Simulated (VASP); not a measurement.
# GW on NaCl: a test of the settings

Aim: test the GW correction to the gap of NaCl. The starting structure is a measured crystal structure from the Crystallography Open Database. Cell and atoms stay as given.

Calculated with VASP 6.6.1; GW on LDA orbitals, with plane waves and PAW data sets made for GW.

The database entry behind the starting cell differs from later determinations by our own check (about 0.6 % short), so it need not match the best structure at ambient conditions.

## (1) The starting structure

Symmetry: Fm-3m, No. 225, cubic system. The conventional cell has a = 5.604 Å, b = 5.604 Å, c = 5.604 Å, α = 90.00°, β = 90.00°, γ = 90.00°. Nearest to Cl lie 6 Na at 2.80 Å. Na has 6 Cl at 2.80 Å nearest. Farther neighbours and most contacts between anions are not listed.

As a file:

```cif
data_structure
_symmetry_space_group_name_H-M 'P 1'
_symmetry_Int_Tables_number 1
_cell_length_a 3.9623
_cell_length_b 3.9623
_cell_length_c 3.9623
_cell_angle_alpha 60.000
_cell_angle_beta 60.000
_cell_angle_gamma 60.000
_cell_volume 43.99
loop_
_atom_site_label
_atom_site_type_symbol
_atom_site_fract_x
_atom_site_fract_y
_atom_site_fract_z
_atom_site_occupancy
Cl1 Cl 0.50000 0.50000 0.50000 1
Na2 Na 0.00000 0.00000 0.00000 1
```

## (2) G0W0 (response cutoff 100 eV, 4×4×4 mesh)

It reads the orbitals and their derivatives (WAVECAR and WAVEDER) of a run with the empty bands, which follows a ground-state run; neither is shown.

INCAR

```
SYSTEM = NaCl
PREC = Accurate
ENCUT = 400
ISMEAR = 0
SIGMA = 0.01
LREAL = .FALSE.
GGA = CA
NBANDS = 100
ALGO = EVGW0
NELMGW = 1
ENCUTGW = 100
NOMEGA = 40
PRECFOCK = Fast
NBANDSGW = 16
LWAVE = .FALSE.
LCHARG = .FALSE.
```

POSCAR

```
NaCl
1.0
    0.0000000000      2.8017500000      2.8017500000
    2.8017500000      0.0000000000      2.8017500000
    2.8017500000      2.8017500000      0.0000000000
Cl Na
1 1
Direct
    0.5000000000      0.5000000000      0.5000000000
    0.0000000000      0.0000000000      0.0000000000
```

KPOINTS

```
Automatic mesh
0
Gamma
4 4 4
0 0 0
```

Potentials, in the order of the species: Cl_GW and Na_sv_GW (LDA family, release 64).

Started as:

```sh
> mpirun -np 4 vasp_std
```

The log of the run:

```text
[banner, memory and clock lines left out]
running    4 mpi-ranks, on    1 nodes
 distrk:  each k-point on    4 cores,    1 groups
 distr:  one band on    1 cores,    4 groups

 POSCAR found type information on POSCAR ClNa
 POSCAR found :  2 types and       2 ions
|                                                                             |
|           W    W    AA    RRRRR   N    N  II  N    N   GGGG   !!!           |
|           W    W   A  A   R    R  NN   N  II  NN   N  G    G  !!!           |
|           W    W  A    A  R    R  N N  N  II  N N  N  G       !!!           |
|           W WW W  AAAAAA  RRRRR   N  N N  II  N  N N  G  GGG   !            |
|           WW  WW  A    A  R   R   N   NN  II  N   NN  G    G                |
|           W    W  A    A  R    R  N    N  II  N    N   GGGG   !!!           |
|                                                                             |
|     The default for ENCUTGWSOFT is different in this version of VASP.       |
|     please manually set ENCUTGWSOFT =100 in the INCAR file.                 |
|                                                                             |

 LDA part: xc-table for (Slater(with rela. corr.)+CA(PZ))
 , standard interpolation
 found WAVECAR, reading the header
 POSCAR, INCAR and KPOINTS ok, starting setup
 FFT: planning ... GRIDC
 FFT: planning ... GRID_SOFT
 FFT: planning ... GRID
 reading WAVECAR
 the WAVECAR file was read successfully
 initial charge from wavefunction
 available memory per node:    131.90 GB, setting MAXMEM to    135063

 The Fermi energy was updated, please check that it is located mid-gap
 values below the HOMO (VB) or above the LUMO (CB) will cause erroneous energies
 E-fermi :   1.3675

 calculate exact exchange contribution
 the WAVEDER file was read successfully
energies w=
    0.000    0.000    1.923    0.000    3.835    0.000    5.728    0.000
    7.594    0.000    9.427    0.000   11.223    0.000   12.982    0.000
   14.703    0.000   16.391    0.000   18.047    0.000   19.678    0.000
   21.290    0.000   22.890    0.000   24.485    0.000   26.083    0.000
   27.693    0.000   29.326    0.000   30.992    0.000   32.703    0.000
   34.473    0.000   36.317    0.000   38.254    0.000   40.304    0.000
   42.494    0.000   44.853    0.000   47.421    0.000   50.244    0.000
   53.382    0.000   56.915    0.000   60.944    0.000   65.608    0.000
   71.096    0.000   77.677    0.000   85.744    0.000   95.891    0.000
  109.067    0.000  126.875    0.000  152.267    0.000  191.317    0.000
 responsefunction array rank=     116
 LDA part: xc-table for (Slater(with rela. corr.)+CA(PZ))
 , standard interpolation

 min. memory requirement per mpi rank     95.7 MB, per node    382.8 MB

 allocating  10 responsefunctions rank=   116
 shmem allocating  40 responsefunctions rank=   116
 response function shared by NCSHMEM nodes    1
 Doing           10  frequencies on each core in blocks of           40
NQ=   1    0.0000    0.0000    0.0000,
|.........|.........|.........|.........|.........|.........|.........|.........
 performed        119000 updates of chi_q(r,r)
 total number of BLAS operations         12.24 Gflops
NQ=   2    0.2500    0.0000    0.0000,
|.........|.........|.........|.........|.........|.........|.........|.........
 performed        354000 updates of chi_q(r,r)
 total number of BLAS operations         30.29 Gflops
NQ=   3    0.5000    0.0000    0.0000,
|.........|.........|.........|.........|.........|.........|.........|.........
 performed        531000 updates of chi_q(r,r)
 total number of BLAS operations         46.85 Gflops
NQ=   4    0.2500    0.2500    0.0000,
|.........|.........|.........|.........|.........|.........|.........|.........
 performed        743000 updates of chi_q(r,r)
 total number of BLAS operations         64.20 Gflops
NQ=   5    0.5000    0.2500    0.0000,
|.........|.........|.........|.........|.........|.........|.........|.........
 performed       1029000 updates of chi_q(r,r)
 total number of BLAS operations         87.10 Gflops
NQ=   6   -0.2500    0.2500    0.0000,
|.........|.........|.........|.........|.........|.........|.........|.........
 performed       1283000 updates of chi_q(r,r)
 total number of BLAS operations        106.23 Gflops
NQ=   7    0.5000    0.5000    0.0000,
|.........|.........|.........|.........|.........|.........|.........|.........
 performed       1447000 updates of chi_q(r,r)
 total number of BLAS operations        117.38 Gflops
NQ=   8   -0.2500    0.5000    0.2500,
|.........|.........|.........|.........|.........|.........|.........|.........
 performed       1662000 updates of chi_q(r,r)
 total number of BLAS operations        134.64 Gflops
 resolving degeneracies of screened two electron integrals

 calculate QP shifts <psi_nk| G(iteration)W_0 |psi_nk>: iteration 1
 entering main loop
```

The job ended after 16 s (4 MPI ranks of Intel Xeon Platinum 8488C (Sapphire Rapids), shared host; peak memory 0.6 GiB; 48 s of CPU time).

Lines that name or quote the potential files are left out of all logs, and their timing lines are given in words.

From OUTCAR (step 2):

```text
ion  position               nearest neighbor table
   1  0.500  0.500  0.500-
   2  0.000  0.000  0.000-

  LATTYP: Found a face centered cubic cell.
 ALAT       =     5.6035000000

 Subroutine GETGRP returns: Found 48 space group operations
 (whereof 48 operations were pure point group operations)

The static configuration has the point symmetry O_h .

 Found      8 irreducible k-points:

   k-points           NKPTS =      8   k-points in BZ     NKDIM =     64   number of bands    NBANDS=    100

   dimension x,y,z NGX =    28 NGY =   28 NGZ =   28
   dimension x,y,z NGXF=    56 NGYF=   56 NGZF=   56

   ENCUT  =  400.0 eV  29.40 Ry    5.42 a.u.   6.46  6.46  6.46*2*pi/ulx,y,z

   NELECT =      16.0000    total number of electrons

  energy-cutoff  :      400.00
  volume of cell :       43.99
      direct lattice vectors                 reciprocal lattice vectors
     0.000000000  2.801750000  2.801750000    -0.178459891  0.178459891  0.178459891
     2.801750000  0.000000000  2.801750000     0.178459891 -0.178459891  0.178459891
     2.801750000  2.801750000  0.000000000     0.178459891  0.178459891 -0.178459891

 k-points in reciprocal lattice and weights: Automatic mesh
   0.00000000  0.00000000  0.00000000       0.016
   0.25000000  0.00000000  0.00000000       0.125
   0.50000000  0.00000000  0.00000000       0.062
   0.25000000  0.25000000  0.00000000       0.094
   0.50000000  0.25000000  0.00000000       0.375
  -0.25000000  0.25000000  0.00000000       0.188
   0.50000000  0.50000000  0.00000000       0.047
  -0.25000000  0.50000000  0.25000000       0.094

 E-fermi :   1.3675

 QP shifts <psi_nk| G(iteration)W_0 |psi_nk>: iteration 1
 for sc-GW calculations column KS-energies equals QP-energies in previous step
 and V_xc(KS)=  KS-energies - (<T + V_ion + V_H > + <T+V_H+V_ion>^1  + <V_x>^1)
 k-point   1 :       0.0000    0.0000    0.0000
  band No.  KS-energies  QP-energies   sigma(KS)   V_xc(KS)     V^pw_x(r,r')   Z            occupation Imag(sigma)
    ...
      5     -13.6461     -15.0884     -16.8508     -14.8429     -24.1273       0.7183       2.0000       1.7934
      6      -1.0211      -2.6511     -16.6309     -14.5787     -18.8157       0.7943       2.0000       0.2441
      7      -1.0211      -2.6511     -16.6309     -14.5787     -18.8157       0.7943       2.0000       0.2441
      8      -1.0211      -2.6511     -16.6309     -14.5787     -18.8157       0.7943       2.0000       0.2441
      9       3.7561       5.1184      -7.2550      -8.8669      -4.2470       0.8451       0.0000      -0.1914
     10       9.7495      11.3624      -6.8139      -8.7420      -3.4851       0.8365       0.0000      -0.2495
     11       9.7495      11.3624      -6.8139      -8.7420      -3.4851       0.8365       0.0000      -0.2495
     12       9.7495      11.3624      -6.8139      -8.7420      -3.4851       0.8365       0.0000      -0.2495
    ...

 k-point   2 :       0.2500    0.0000    0.0000
  band No.  KS-energies  QP-energies   sigma(KS)   V_xc(KS)     V^pw_x(r,r')   Z            occupation Imag(sigma)
    ...
      5     -13.4651     -14.8954     -17.0734     -15.0819     -24.3197       0.7182       2.0000       1.7374
      6      -2.2165      -3.9538     -15.3204     -13.1213     -17.5467       0.7900       2.0000       0.2828
      7      -1.1686      -2.8246     -16.4759     -14.3918     -18.6759       0.7946       2.0000       0.2487
      8      -1.1686      -2.8246     -16.4759     -14.3918     -18.6759       0.7946       2.0000       0.2487
      9       5.2631       6.6789      -7.7515      -9.4455      -4.6971       0.8358       0.0000      -0.2061
     10       8.6716      10.1884      -7.1455      -8.9713      -3.8393       0.8308       0.0000      -0.2574
     11      10.0337      11.7399      -7.3091      -9.3606      -3.9319       0.8317       0.0000      -0.2598
     12      10.0337      11.7399      -7.3091      -9.3606      -3.9319       0.8317       0.0000      -0.2598
    ...

 k-point   3 :       0.5000    0.0000    0.0000
  band No.  KS-energies  QP-energies   sigma(KS)   V_xc(KS)     V^pw_x(r,r')   Z            occupation Imag(sigma)
    ...
      5     -13.2722     -14.6940     -17.3181     -15.3482     -24.5357       0.7217       2.0000       1.6793
      6      -3.1014      -4.9664     -14.7417     -12.3690     -17.1228       0.7860       2.0000       0.3306
      7      -1.3066      -2.9847     -16.3442     -14.2284     -18.5631       0.7931       2.0000       0.2536
      8      -1.3066      -2.9847     -16.3442     -14.2284     -18.5631       0.7931       2.0000       0.2536
      9       5.8853       7.2418      -6.7877      -8.3960      -3.7552       0.8434       0.0000      -0.2068
     10       9.4087      11.1723      -8.9343     -11.1093      -5.2867       0.8109       0.0000      -0.3332
     11       9.6062      11.3591      -7.6130      -9.7151      -4.2901       0.8339       0.0000      -0.2499
     12       9.6062      11.3591      -7.6130      -9.7151      -4.2901       0.8339       0.0000      -0.2499
    ...

 k-point   4 :       0.2500    0.2500    0.0000
  band No.  KS-energies  QP-energies   sigma(KS)   V_xc(KS)     V^pw_x(r,r')   Z            occupation Imag(sigma)
    ...
      5     -13.4219     -14.8448     -17.0912     -15.1124     -24.3332       0.7191       2.0000       1.7264
      6      -2.1822      -3.9211     -15.3384     -13.1393     -17.5660       0.7907       2.0000       0.2816
      7      -1.3643      -3.0435     -16.3379     -14.2157     -18.5590       0.7913       2.0000       0.2545
      8      -1.3643      -3.0435     -16.3379     -14.2157     -18.5590       0.7913       2.0000       0.2545
      9       5.7913       7.2972      -8.1253      -9.9316      -5.0062       0.8337       0.0000      -0.2148
     10       7.7230       9.1062      -6.1745      -7.8165      -3.0344       0.8424       0.0000      -0.2231
     11       9.4976      11.2372      -7.6928      -9.7847      -4.2897       0.8316       0.0000      -0.2676
     12      11.1174      12.8302      -7.5042      -9.5820      -3.9320       0.8243       0.0000      -0.3125
    ...

[... 4 further parts left out ...]
```

G0W0 (response cutoff 100 eV, 4×4×4 mesh): the quasiparticle gap on this mesh is 7.770 eV, +2.992 eV from the LDA gap on the same points, with 100 bands.

## (3) G0W0 (response cutoff 160 eV, 4×4×4 mesh)

It reads the orbitals and their derivatives (WAVECAR and WAVEDER) of a run with the empty bands, which follows a ground-state run; neither is shown.

INCAR: that of step 2 with these lines changed.

```diff
@@ -7,6 +7,6 @@
 GGA = CA
-NBANDS = 100
+NBANDS = 204
 ALGO = EVGW0
 NELMGW = 1
-ENCUTGW = 100
+ENCUTGW = 160
 NOMEGA = 40
```

POSCAR is that of step 2.

KPOINTS is that of step 2.

Started as:

```sh
> mpirun -np 4 vasp_std
```

The log of the run:

```text
[banner, memory and clock lines left out]
running    4 mpi-ranks, on    1 nodes
[...]
|                                                                             |
|           W    W    AA    RRRRR   N    N  II  N    N   GGGG   !!!           |
|           W    W   A  A   R    R  NN   N  II  NN   N  G    G  !!!           |
|           W    W  A    A  R    R  N N  N  II  N N  N  G       !!!           |
|           W WW W  AAAAAA  RRRRR   N  N N  II  N  N N  G  GGG   !            |
|           WW  WW  A    A  R   R   N   NN  II  N   NN  G    G                |
|           W    W  A    A  R    R  N    N  II  N    N   GGGG   !!!           |
|                                                                             |
|     The default for ENCUTGWSOFT is different in this version of VASP.       |
|     please manually set ENCUTGWSOFT =160 in the INCAR file.                 |
|                                                                             |

 LDA part: xc-table for (Slater(with rela. corr.)+CA(PZ))
[...]
total number of BLAS operations        351.56 Gflops
NQ=   4    0.2500    0.2500    0.0000,
|.........|.........|.........|.........|.........|.........|.........|.........
 performed       1551000 updates of chi_q(r,r)
 total number of BLAS operations        495.92 Gflops
NQ=   5    0.5000    0.2500    0.0000,
|.........|.........|.........|.........|.........|.........|.........|.........
 performed       2143000 updates of chi_q(r,r)
 total number of BLAS operations        693.14 Gflops
NQ=   6   -0.2500    0.2500    0.0000,
|.........|.........|.........|.........|.........|.........|.........|.........
 performed       2670000 updates of chi_q(r,r)
 total number of BLAS operations        855.14 Gflops
NQ=   7    0.5000    0.5000    0.0000,
|.........|.........|.........|.........|.........|.........|.........|.........
 performed       3014000 updates of chi_q(r,r)
 total number of BLAS operations        972.03 Gflops
NQ=   8   -0.2500    0.5000    0.2500,
|.........|.........|.........|.........|.........|.........|.........|.........
 performed       3462000 updates of chi_q(r,r)
 total number of BLAS operations       1127.35 Gflops
 resolving degeneracies of screened two electron integrals

 calculate QP shifts <psi_nk| G(iteration)W_0 |psi_nk>: iteration 1
 entering main loop
[key lines of the parts left out:]
E-fermi :   1.3675
```

It took 31 s on 4 MPI ranks; peak memory 0.85 GiB; 1.8 min of CPU time.

Parts of OUTCAR (step 3):

```text
 QP shifts <psi_nk| G(iteration)W_0 |psi_nk>: iteration 1
 for sc-GW calculations column KS-energies equals QP-energies in previous step
 and V_xc(KS)=  KS-energies - (<T + V_ion + V_H > + <T+V_H+V_ion>^1  + <V_x>^1)
 k-point   1 :       0.0000    0.0000    0.0000
  band No.  KS-energies  QP-energies   sigma(KS)   V_xc(KS)     V^pw_x(r,r')   Z            occupation Imag(sigma)
    ...
      5     -13.6461     -15.3284     -17.1942     -14.8429     -24.1273       0.7155       2.0000       1.7893
      6      -1.0211      -2.8851     -16.9332     -14.5787     -18.8157       0.7917       2.0000       0.2392
      7      -1.0211      -2.8851     -16.9332     -14.5787     -18.8157       0.7917       2.0000       0.2392
      8      -1.0211      -2.8851     -16.9332     -14.5787     -18.8157       0.7917       2.0000       0.2392
      9       3.7561       5.0413      -7.3453      -8.8669      -4.2470       0.8446       0.0000      -0.1930
     10       9.7495      11.2658      -6.9285      -8.7420      -3.4851       0.8361       0.0000      -0.2519
     11       9.7495      11.2658      -6.9285      -8.7420      -3.4851       0.8361       0.0000      -0.2519
     12       9.7495      11.2658      -6.9285      -8.7420      -3.4851       0.8361       0.0000      -0.2519
    ...

[... 1 part as in an earlier step ...]

[... 2 further parts left out ...]
[key lines of the parts left out:]
E-fermi :   1.3675
```

G0W0 (response cutoff 160 eV, 4×4×4 mesh): the quasiparticle gap on this mesh is 7.926 eV, +3.149 eV from the LDA gap on the same points, with 204 bands.

## Rerun on a finer frequency grid

The frequency grid of the run of step 3 drew no warning, which doesn't mean that it is fine enough. NOMEGA = 40 has to cover frequencies up to 227 eV, and near 10 eV its points are 1.82 eV apart. A coarse grid also brings a wide broadening, because the default CSHIFT goes as OMEGAMAX/NOMEGA, and that shifts the quasiparticle levels.

The cure is more frequencies, with the end of the grid's dense part (OMEGAMAX) set by hand. CSHIFT is fixed as well, or the broadening would change with every grid. After a fresh ground state and empty bands, the GW step runs with these changes:

```diff
-NOMEGA = 40
+NOMEGA = 768
+MAXMEM = 1400
+OMEGAMAX = 30
+CSHIFT = 0.2
```

MAXMEM only caps each rank's memory. Started by `mpirun -np 6 vasp_std`, it gives these band edges in OUTCAR:

```text
 k-point   1 :       0.0000    0.0000    0.0000
  band No.  KS-energies  QP-energies   sigma(KS)   V_xc(KS)     V^pw_x(r,r')   Z            occupation Imag(sigma)
    ...
      8      -1.0211      -2.8584     -16.9104     -14.5787     -18.8157       0.7880       2.0000       0.0197
      9       3.7561       4.9931      -7.4090      -8.8669      -4.2470       0.8485       0.0000      -0.0339
```

All runs of the test:

| run | NOMEGA | OMEGAMAX (eV) | CSHIFT (eV) | spacing near 10 eV (eV) | gap (eV) | wall time |
| --- | --- | --- | --- | --- | --- | --- |
| first run | 40 | default | default | 1.82 | 7.926 | 31 s |
| the same again | 40 | default | default | 1.82 | 7.926 | 33 s |
| test | 192 | 30 | 0.4 | 0.30 | 7.859 | 45 s |
| test | 192 | 30 | 0.2 | 0.30 | 7.875 | 43 s |
| test | 384 | 30 | 0.2 | 0.15 | 7.856 | 52 s |
| rerun | 768 | 30 | 0.2 | 0.08 | 7.851 | 93 s |

Doubling the grid from 384 to 768 points moves the gap by 5 meV. Halving the broadening from 0.4 to 0.2 eV moves it by 16 meV. The rerun is thus converged in the frequency integration to about 0.02 eV. The first run was on 4 MPI ranks of Intel Xeon Platinum 8488C (Sapphire Rapids), shared host. The new runs used another build of VASP 6.6.1, on 6 MPI ranks of AMD EPYC (Zen 3) in a virtual machine, shared host.

Each of these GW runs was repeated in this way:

| run | first gap (eV) | rerun (eV) | change (eV) | NOMEGA | last doubling (eV) | wall time, on various hosts |
| --- | --- | --- | --- | --- | --- | --- |
| G0W0 on LDA, 100 bands, ENCUTGW 100 eV (step 2) | 7.770 | 7.700 | -0.070 | 40 → 384 | -0.009 | 16 s (4 ranks) → 27 s (4 ranks) |
| G0W0 on LDA, 204 bands, ENCUTGW 160 eV (step 3) | 7.926 | 7.851 | -0.075 | 40 → 768 | -0.005 | 31 s (4 ranks) → 93 s (6 ranks) |

The coarse grids put every gap about 0.07 eV too high. The reruns' values replace them. Differences between these gaps change by up to 0.005 eV. Anything else that rests on VASP's first quasiparticle levels still carries the first grid's error. The reruns keep the bands, response cutoff and k mesh of the first, so they say nothing about convergence in those.

[end of part 1 of 2]

[Lines on the potential files, build, host, timing and source positions are cut from VASP's logs without a mark.]

[Logs are printed without paths, hosts, clocks, repeated set-up lines and the standing remarks that a program may print on its own settings, such as how far it seeks lower states.]

[Hosts, paths, dates, database ids (printed as entryN), source tags and the programs' standing remarks are cut or masked in the printed files.]
